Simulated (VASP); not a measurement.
Write the native input for VASP 6.6.1 that does the following.

```yaml
Task: evGW0 quasiparticle levels
Functional: PBE
Potentials_or_basis: VASP PAW PBE potentials, release 64 (Ge_d_GW, Si_GW)
Cutoff: 500 eV
k_mesh: 4 × 4 × 2
Occupations: gaussian, width 0.01 eV
Spin: no spin polarisation
Cutoff_of_the_response_function: 150
Frequency_points: 64
Empty_bands: 355
GW_scheme: evGW0
GW_iterations: 4
Further_INCAR_settings: ALGO = EVGW0; EDIFF = 1e-08; NBANDS = 373
```

The system is SiGe.

```
Ge Si
1.0
     3.90445    0.00000    0.00000
    -1.95223    3.38135    0.00000
     0.00000    0.00000    6.45078
Ge Si
2 2
Direct
  0.33333 0.66667 0.00039
  0.66667 0.33333 0.50039
  0.33333 0.66667 0.37461
  0.66667 0.33333 0.87461
```

The cell comes from a database or a generator and needn't be the stable form of this composition.

One way to write it, as run:

POSCAR

```
SiGe
1.0
    3.9044512986      0.0000000000      0.0000000000
   -1.9522256493      3.3813540124      0.0000000000
    0.0000000000      0.0000000000      6.4507830000
Ge Si
2 2
Direct
    0.3333333333      0.6666666667      0.0003920000
    0.6666666667      0.3333333333      0.5003920000
    0.3333333333      0.6666666667      0.3746070000
    0.6666666667      0.3333333333      0.8746070000
```

INCAR.step1

```
SYSTEM = SiGe
  PREC = Accurate
  ENCUT = 500
  EDIFF = 1E-8
  ISMEAR = 0
  SIGMA = 0.01
  LREAL = .FALSE.
  LASPH = .TRUE.
  NELM = 80
  ALGO = Normal
  LWAVE = .TRUE.
  LCHARG = .FALSE.
  GGA = PE
```

INCAR.step2

```
SYSTEM = SiGe
  PREC = Accurate
  ENCUT = 500
  EDIFF = 1E-8
  ISMEAR = 0
  SIGMA = 0.01
  LREAL = .FALSE.
  LASPH = .TRUE.
  NELM = 1
  ALGO = Exact
  LWAVE = .TRUE.
  LCHARG = .FALSE.
  GGA = PE
  NBANDS = 373
  LOPTICS = .TRUE.
  ISTART = 1
```

INCAR.step3

```
SYSTEM = SiGe
  PREC = Accurate
  ENCUT = 500
  EDIFF = 1E-8
  ISMEAR = 0
  SIGMA = 0.01
  LREAL = .FALSE.
  LASPH = .TRUE.
  ALGO = EVGW0
  LWAVE = .FALSE.
  LCHARG = .FALSE.
  GGA = PE
  NELMGW = 4
  NBANDS = 373
  ENCUTGW = 150
  NOMEGA = 64
  PRECFOCK = Fast
  ISTART = 1
  NBANDSGW = 26
```

KPOINTS

```
Automatic mesh
0
G
  4 4 2
  0 0 0
```

Potentials or basis: VASP PAW PBE potentials, release 64 (Ge_d_GW, Si_GW).

The run is started by

```bash
$ cat potpaw_PBE.64/Ge_d_GW/POTCAR potpaw_PBE.64/Si_GW/POTCAR > POTCAR
$ cp INCAR.step1 INCAR
$ mpirun -np 1 vasp_std > vasp.out
$ cp INCAR.step2 INCAR
$ mpirun -np 1 vasp_std > vasp.out
$ cp INCAR.step3 INCAR
$ mpirun -np 1 vasp_std > vasp.out
```

Results of the run:

```yaml
Band_gap_on_the_k_mesh_mean-field_level: 0.45 eV, indirect (least direct gap 0.46 eV)
Quasiparticle_gap: 0.98 eV
Least_direct_quasiparticle_gap: 1.18 eV
```

Caveat: the k mesh is coarse (spacing up to 0.49 Å⁻¹), so the values aren't converged; screening cutoff and mesh are small and nothing is extrapolated, so the quasiparticle values aren't converged.

It took 56 min on 1 thread of Intel(R) Xeon(R) Platinum 8259CL CPU @ 2.50GHz (Skylake/Cascade Lake) (shared host), peak memory 1.1 GiB.

A closer look at the VASP input:

The output of the VASP run above holds a warning:

```
Automatic setting of frequency mesh for GW failed. Frequency mesh
properly not suitable for determining QP energies. Consider
increasing number of kpoints.
```

The frequency grid, with NOMEGA = 64 and OMEGAMAX left to VASP, is too coarse for a Kohn–Sham gap of 0.45 eV. The warning speaks of k-points, but it appears when OMEGAMAX/NOMEGA is more than about half the Kohn–Sham gap, and a denser frequency grid ends it on the same k mesh.

So the calculation was run again with these lines in the INCAR, all else as before:

```
NOMEGA = 160
OMEGAMAX = 30
```

The warning no longer appears. A third run, with NOMEGA = 256, tests whether that is enough.

|  | first run | second run | third run |
| --- | --- | --- | --- |
| quasiparticle gap (eV) | 0.98 | 0.96 | 0.95 |
| least direct quasiparticle gap (eV) | 1.18 | 1.16 | 1.16 |

Here the coarse grid did little harm: the three values of the gap lie within 0.03 eV, and those of the direct gap within 0.02 eV. That could only be known by checking. The k mesh, the bands and the response cutoff are unchanged, so this says nothing about their convergence.

All runs used VASP 6.6.1, the later ones in a build with local bug fixes that don't change this comparison. The second took 105 min on one core of an Intel Xeon Platinum 8375C, on a shared host.
